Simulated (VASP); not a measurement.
# MgCd5O6 (P4/mmm) in VASP: a series of runs

MgCd5O6 is run at these levels: PBE; tasks: single point.

Program: VASP 6.6.1. These are calculated values, not measurements. Logs are shortened: lines on timing, memory, paths and dates and some standing lists are left out, and cuts for length are marked.

## 1. The cell of the first run

The structure is tetragonal, space group P4/mmm (No. 123). Conventional cell: a = 3.329 Å, b = 3.329 Å, c = 14.107 Å, α = 90.00°, β = 90.00°, γ = 90.00°. Within 2.8 Å of Mg (site symmetry 4/mmm) lie 6 O at 2.15 to 2.35 Å. Cd (site symmetry 4mm) has 6 O at 2.26 to 2.38 Å within 3.0 Å. Within 3.1 Å of Cd (site symmetry 4mm) lie 6 O at 2.35 to 2.47 Å. Within 3.1 Å of Cd (site symmetry 4/mmm) lie 6 O at 2.35 to 2.41 Å. O (site symmetry 4mm) has 6 Cd at 2.35 to 2.41 Å within 3.1 Å. O (site symmetry 4/mmm) has 6 Cd at 2.35 to 2.43 Å within 3.1 Å. O (site symmetry 4mm) has 1 Mg at 2.15 Å and 5 Cd at 2.36 to 2.47 Å within 2.8 Å. Within 3.0 Å of O (site symmetry 4/mmm) lie 2 Cd at 2.26 Å and 4 Mg at 2.35 Å.

## 2. Single point, PBE

INCAR

```
SYSTEM = MgCd5O6
PREC = Accurate
ENCUT = 600
EDIFF = 1E-6
ISMEAR = 0
SIGMA = 0.1
LREAL = .FALSE.
LASPH = .TRUE.
NELM = 120
ALGO = Normal
ISIF = 2
LWAVE = .FALSE.
LCHARG = .TRUE.
GGA = PE
LELF = .TRUE.
LVHAR = .TRUE.
NBANDS = 85
GGA_COMPAT = .FALSE.
```

KPOINTS

```
Automatic mesh
0
G
  6 6 2
  0 0 0
```

POSCAR

```
MgCd5O6
1.0
    3.3287903000      0.0000000000      0.0000000000
    0.0000000000      3.3287903000      0.0000000000
    0.0000000000      0.0000000000     14.1065272000
Mg Cd O
1 5 6
Direct
    0.5000000000      0.5000000000      0.5000000000
    0.0000000000      0.0000000000      0.6603360000
    0.5000000000      0.5000000000      0.8276890000
    0.0000000000      0.0000000000      0.0000000000
    0.5000000000      0.5000000000      0.1723110000
    0.0000000000      0.0000000000      0.3396640000
    0.0000000000      0.0000000000      0.8292420000
    0.5000000000      0.5000000000      0.0000000000
    0.0000000000      0.0000000000      0.1707580000
    0.5000000000      0.5000000000      0.3474780000
    0.0000000000      0.0000000000      0.5000000000
    0.5000000000      0.5000000000      0.6525220000
```

Potentials or basis: VASP PAW PBE potentials, release 64 (Mg_sv, Cd_sv_GW, O).

Started as:

```
cat potpaw_PBE.64/Mg_sv/POTCAR potpaw_PBE.64/Cd_sv_GW/POTCAR potpaw_PBE.64/O/POTCAR > POTCAR
mpirun -np 1 vasp_std > vasp.out
```

OUTCAR:

```text
SYSTEM = MgCd5O6
   PREC = Accurate
   ENCUT = 600
   EDIFF = 1E-6
   ISMEAR = 0
   LREAL = .FALSE.
   LASPH = .TRUE.
   NELM = 120
   ISIF = 2
   GGA = PE

 ion  position               nearest neighbor table
   1  0.500  0.500  0.500-
   2  0.000  0.000  0.660-  11 2.26
   3  0.500  0.500  0.828-
   4  0.000  0.000  0.000-
   5  0.500  0.500  0.172-
   6  0.000  0.000  0.340-  11 2.26
   7  0.000  0.000  0.829-
   8  0.500  0.500  0.000-
   9  0.000  0.000  0.171-
  10  0.500  0.500  0.347-
  11  0.000  0.000  0.500-   2 2.26   6 2.26
  12  0.500  0.500  0.653-

  LATTYP: Found a simple tetragonal cell.
 ALAT       =     3.3287903000
 C/A-ratio  =     4.2377338098

  Lattice vectors:

 A1 = (   3.3287903000,   0.0000000000,   0.0000000000)
 A2 = (   0.0000000000,   3.3287903000,   0.0000000000)
 A3 = (   0.0000000000,   0.0000000000,  14.1065272000)

Analysis of symmetry for initial positions (statically):
=====================================================================
 Subroutine PRICEL returns:
 Original cell was already a primitive cell.

 Routine SETGRP: Setting up the symmetry group for a
 simple tetragonal supercell.

 Subroutine GETGRP returns: Found 16 space group operations
 (whereof 16 operations were pure point group operations)
 out of a pool of 16 trial point group operations.

The static configuration has the point symmetry D_4h.

Analysis of symmetry for dynamics (positions and initial velocities):
=====================================================================
 Subroutine PRICEL returns:
 Original cell was already a primitive cell.

 Routine SETGRP: Setting up the symmetry group for a
 simple tetragonal supercell.

 Subroutine GETGRP returns: Found 16 space group operations
 (whereof 16 operations were pure point group operations)
 out of a pool of 16 trial point group operations.

The dynamic configuration has the point symmetry D_4h.

 Subroutine INISYM returns: Found 16 space group operations
 (whereof 16 operations are pure point group operations),
 and found     1 'primitive' translations

----------------------------------------------------------------------------------------

                                     Primitive cell

  volume of cell :     156.3122

  direct lattice vectors                    reciprocal lattice vectors
     3.328790300  0.000000000  0.000000000     0.300409431  0.000000000  0.000000000
     0.000000000  3.328790300  0.000000000     0.000000000  0.300409431  0.000000000
     0.000000000  0.000000000 14.106527200     0.000000000  0.000000000  0.070889170

  length of vectors
     3.328790300  3.328790300 14.106527200     0.300409431  0.300409431  0.070889170

  position of ions in fractional coordinates (direct lattice)
     0.500000000  0.500000000  0.500000000
     0.000000000  0.000000000  0.660336000
     0.500000000  0.500000000  0.827689000
     0.000000000  0.000000000  0.000000000
     0.500000000  0.500000000  0.172311000
     0.000000000  0.000000000  0.339664000
     0.000000000  0.000000000  0.829242000
     0.500000000  0.500000000  0.000000000
     0.000000000  0.000000000  0.170758000
     0.500000000  0.500000000  0.347478000
     0.000000000  0.000000000  0.500000000
     0.500000000  0.500000000  0.652522000

  ion indices of the primitive-cell ions
   primitive index   ion index
                 1           1
                 2           2
                 3           3
                 4           4
                 5           5
                 6           6
                 7           7
                 8           8
                 9           9
                10          10
                11          11
                12          12

----------------------------------------------------------------------------------------

 KPOINTS: Automatic mesh

Automatic generation of k-mesh.
 Grid dimensions read from file:
 generate k-points for:    6    6    2

 Generating k-lattice:

  Cartesian coordinates                     Fractional coordinates (reciprocal lattice)
     0.050068239  0.000000000  0.000000000     0.166666667  0.000000000  0.000000000
     0.000000000  0.050068239  0.000000000     0.000000000  0.166666667  0.000000000
     0.000000000  0.000000000  0.035444585     0.000000000  0.000000000  0.500000000

  Length of vectors
     0.050068239  0.050068239  0.035444585

  Shift w.r.t. Gamma in fractional coordinates (k-lattice)
     0.000000000  0.000000000  0.000000000

 Subroutine IBZKPT returns following result:
 ===========================================

 Found     20 irreducible k-points:

 Following reciprocal coordinates:
            Coordinates               Weight
  0.000000  0.000000  0.000000      1.000000
  0.166667  0.000000  0.000000      4.000000
  0.333333  0.000000  0.000000      4.000000
  0.500000  0.000000  0.000000      2.000000
  0.166667  0.166667  0.000000      4.000000
  0.333333  0.166667  0.000000      8.000000
[... 12 lines left out ...]
  0.500000  0.333333  0.500000      4.000000
  0.500000  0.500000  0.500000      1.000000
   k-points           NKPTS =     20   k-points in BZ     NKDIM =     20   number of bands    NBANDS=     85
   number of dos      NEDOS =    301   number of ions     NIONS =     12
   total plane-waves  NPLWV =  94080
   dimension x,y,z NGX =    28 NGY =   28 NGZ =  120
   dimension x,y,z NGXF=    56 NGYF=   56 NGZF=  240
   ions per type =               1   5   6
   NGX,Y,Z   is equivalent  to a cutoff of  13.98, 13.98, 14.14 a.u.
   NGXF,Y,Z  is equivalent  to a cutoff of  27.97, 27.97, 28.28 a.u.
 SYSTEM =  MgCd5O6
   PREC   = accura    normal or accurate (medium, high low for compatibility)
   ISTART =      0    job   : 0-new  1-cont  2-samecut
   ICHARG =      2    charge: 1-file 2-atom 10-const
   ISPIN  =      1    spin polarized calculation?
   LNONCOLLINEAR =      F non collinear calculations
   LSORBIT =      F    spin-orbit coupling
   LASPH  =      T    aspherical Exc in radial PAW
   ENCUT  =  600.0 eV  44.10 Ry    6.64 a.u.   6.65  6.65 28.17*2*pi/ulx,y,z
   NELM   =    120;   NELMIN=  2; NELMDL= -5     # of ELM steps
   EDIFF  = 0.1E-05   stopping-criterion for ELM
   LREAL  =      F    real-space projection
   EDIFFG = 0.1E-04   stopping-criterion for IOM
   NSW    =      0    number of steps for IOM
   IBRION =     -1    ionic relax: 0-MD 1-quasi-New 2-CG
   NFREE  =      0    steps in history (QN), initial steepest desc. (CG)
   ISIF   =      2    stress and relaxation
   ISYM   =      2    0-nonsym 1-usesym 2-fastsym
   POTIM  = 0.5000    time-step for ionic-motion
   TEBEG  =    0.0;   TEEND  =   0.0 temperature during run
   PSTRESS=    0.0 pullay stress
   NELECT =     146.0000    total number of electrons
   NUPDOWN=      -1.0000    fix difference up-down
   EMIN   =  10.00;   EMAX   =-10.00  energy-range for DOS
   EFERMI =   0.00;   METHOD = LEGACY
   ISMEAR =     0;   SIGMA  =   0.10  broadening in eV -4-tet -1-fermi 0-gaus
   EFERMI_NEDOS =   21; number of points for ismear=-14 and -15
   IALGO  =     38    algorithm
   IMIX   =      4    mixing-type and parameters
     AMIX     =   0.40;   BMIX     =  1.00
     AMIX_MAG =   1.60;   BMIX_MAG =  1.00
  volume/ion in A,a.u.               =      13.03        87.90
  Fermi-wavevector in a.u.,A,eV,Ry     =   1.600276  3.024082 34.842916  2.560882
  Thomas-Fermi vector in A             =   2.697437
   LORBIT       =      0    0 simple, 1 ext, 2 COOP (PROOUT), +10 PAW based schemes
   GGA     = PE    functional components
   LHFCALC =     F    Hartree Fock is set to
   AEXX    =    0.0000 exact exchange contribution
   IVDW    =     0    specifies the selected vdW correction
   LEPSILON=     F    determine dielectric tensor
   LRPA    =     F    only Hartree local field effects (RPA)
 non-spin polarized calculation
 Gauss-broadening in eV      SIGMA  =   0.10
  energy-cutoff  :      600.00
  volume of cell :      156.31
 maximum number of plane-waves:      5288
 NGX is ok and might be reduce to    28
   NGX = 13   NGY = 13   NGZ = 57

 number of electron     146.0000023 magnetization

 Free energy of the ion-electron system (eV)
  ---------------------------------------------------
  ext. energy  EPLUGINS =         0.00000000
  ---------------------------------------------------
  free energy    TOTEN  =       -50.51321989 eV

  energy without entropy =      -50.50989636  energy(sigma->0) =      -50.51155813

 E-fermi :   4.5757     XC(G=0): -11.5477

 val. band max:        4.5312125290   @ k =   0.5000   0.0000   0.5000
 cond. band min:       4.8811338307   @ k =   0.0000   0.0000   0.5000
 fundamental gap:      0.3499213017
 Fermi energy:         4.5757272424

 k-point     1 :       0.0000    0.0000    0.0000
  band No.  band energies     occupation
      1     -96.3087      2.00000
      2     -96.3087      2.00000
      3     -96.1972      2.00000
      4     -95.9218      2.00000
      5     -95.9218      2.00000
      6     -69.4305      2.00000
[... 77 lines left out ...]
     84      15.6706      0.00000
     85      15.9996      0.00000

 k-point     2 :       0.1667    0.0000    0.0000
  band No.  band energies     occupation
      1     -96.3087      2.00000
      2     -96.3087      2.00000
      3     -96.1971      2.00000
      4     -95.9217      2.00000
      5     -95.9217      2.00000
      6     -69.4304      2.00000
[... 1573 lines left out ...]
     84      13.1608      0.00000
     85      13.4418      0.00000

 k-point    20 :       0.5000    0.5000    0.5000
  band No.  band energies     occupation
      1     -96.3081      2.00000
      2     -96.3081      2.00000
      3     -96.1966      2.00000
      4     -95.9212      2.00000
      5     -95.9212      2.00000
      6     -69.4294      2.00000
[... 77 lines left out ...]
     84      13.1205      0.00000
     85      13.1216      0.00000

------------------------ aborting loop because EDIFF is reached ----------------------------------------

  FORCE on cell =-STRESS in cart. coord.  units (eV):
  Direction    XX          YY          ZZ          XY          YZ          ZX
  --------------------------------------------------------------------------------------
  -------------------------------------------------------------------------------------
  Total       -0.6307087     -0.6307087     -0.7437057      0.0000000     -0.0000000      0.0000000
  in kB       -6.4646709     -6.4646709     -7.6228729      0.0000000     -0.0000000      0.0000000
  external PRESSURE =      -6.8507382 kB  Pullay stress =       0.0000000 kB

 VOLUME and BASIS-vectors are now :
 -----------------------------------------------------------------------------
  energy-cutoff  :      600.00
  volume of cell :      156.31
      direct lattice vectors                 reciprocal lattice vectors
     3.328790300  0.000000000  0.000000000     0.300409431  0.000000000  0.000000000
     0.000000000  3.328790300  0.000000000     0.000000000  0.300409431  0.000000000
     0.000000000  0.000000000 14.106527200     0.000000000  0.000000000  0.070889170

 POSITION                                       TOTAL-FORCE (eV/Angst)
 -----------------------------------------------------------------------------------
      1.66440      1.66440      7.05326         0.000000      0.000000      0.000000
      0.00000      0.00000      9.31505         0.000000      0.000000      0.020590
      1.66440      1.66440     11.67582         0.000000     -0.000000      0.010255
      0.00000      0.00000      0.00000         0.000000      0.000000      0.000000
      1.66440      1.66440      2.43071        -0.000000      0.000000     -0.010255
      0.00000      0.00000      4.79148        -0.000000      0.000000     -0.020590
      0.00000      0.00000     11.69772        -0.000000      0.000000     -0.012099
      1.66440      1.66440      0.00000         0.000000      0.000000      0.000000
      0.00000      0.00000      2.40880         0.000000      0.000000      0.012099
      1.66440      1.66440      4.90171         0.000000     -0.000000     -0.005001
      0.00000      0.00000      7.05326         0.000000      0.000000      0.000000
      1.66440      1.66440      9.20482        -0.000000     -0.000000      0.005001
 -----------------------------------------------------------------------------------
    total drift:                                0.000000      0.000000      0.000000

  FREE ENERGIE OF THE ION-ELECTRON SYSTEM (eV)
  ---------------------------------------------------
  free  energy   TOTEN  =       -50.5132198946 eV

  energy  without entropy=      -50.5098963558  energy(sigma->0) =      -50.51155813
```

Run time: 5.7 min. Hardware: 1 thread of Intel Xeon 6975P-C (Granite Rapids), shared host; peak memory 0.46 GiB.

What came out:

```yaml
Free_energy: -50.5132 eV
Pressure: -0.7 GPa
Largest_force: 0.021 eV/Å
Band_gap_on_the_k_mesh: zero (bands 73 and 74 overlap by 0.36 eV)
```

Forces in eV/Å, atoms in the order of the input:
```
Mg   0.000  0.000  0.000
Cd   0.000  0.000  0.021
Cd   0.000  0.000  0.010
Cd   0.000  0.000  0.000
Cd   0.000  0.000 -0.010
Cd   0.000  0.000 -0.021
O    0.000  0.000 -0.012
O    0.000  0.000  0.000
O    0.000  0.000  0.012
O    0.000  0.000 -0.005
O    0.000  0.000  0.000
O    0.000  0.000  0.005
```

Caveat: the cutoff is under 1.25 times the usual one of these potentials, so pressure, stress and relaxed cells hold a basis-set (Pulay) error; semilocal functionals underestimate gaps, so a narrow gap can read as zero.

[end of part 1 of 2]

The «fundamental gap» in VASP's log is the distance between the sampled levels on either side of the Fermi energy, which even a metal has on a finite mesh.

Follow-up:

A setting needs another look in one of the VASP runs behind these results (MgCd5O6, PBE, 6×6×2 mesh, Mg_sv Cd_sv_GW). ENCUT = 600 eV leaves little margin over the default cutoff (ENMAX) of the Mg_sv potential. An incomplete basis shows most in the stress, where it acts as a false pressure (Pulay stress), and so also in a relaxed cell. The usual choice for stresses is about 1.3 times the largest ENMAX.

So the calculation was run again with this line in the INCAR, all else as before:

```
ENCUT = 650
```

|  | first run | second run |
| --- | --- | --- |
| pressure (GPa) | -0.69 | -0.30 |
| largest force on an atom (eV/Å) | 0.021 | 0.019 |

With the change the pressure rises by 0.39 GPa. As far as this setting goes, the second run's values are the better ones. The other settings and the input cell are as before, and weren't tested.

Both runs used VASP 6.6.1, the later one in a build with local bug fixes that don't change this comparison. The second took 8.4 min on one core of an Intel Xeon 6975P-C, on a shared host.
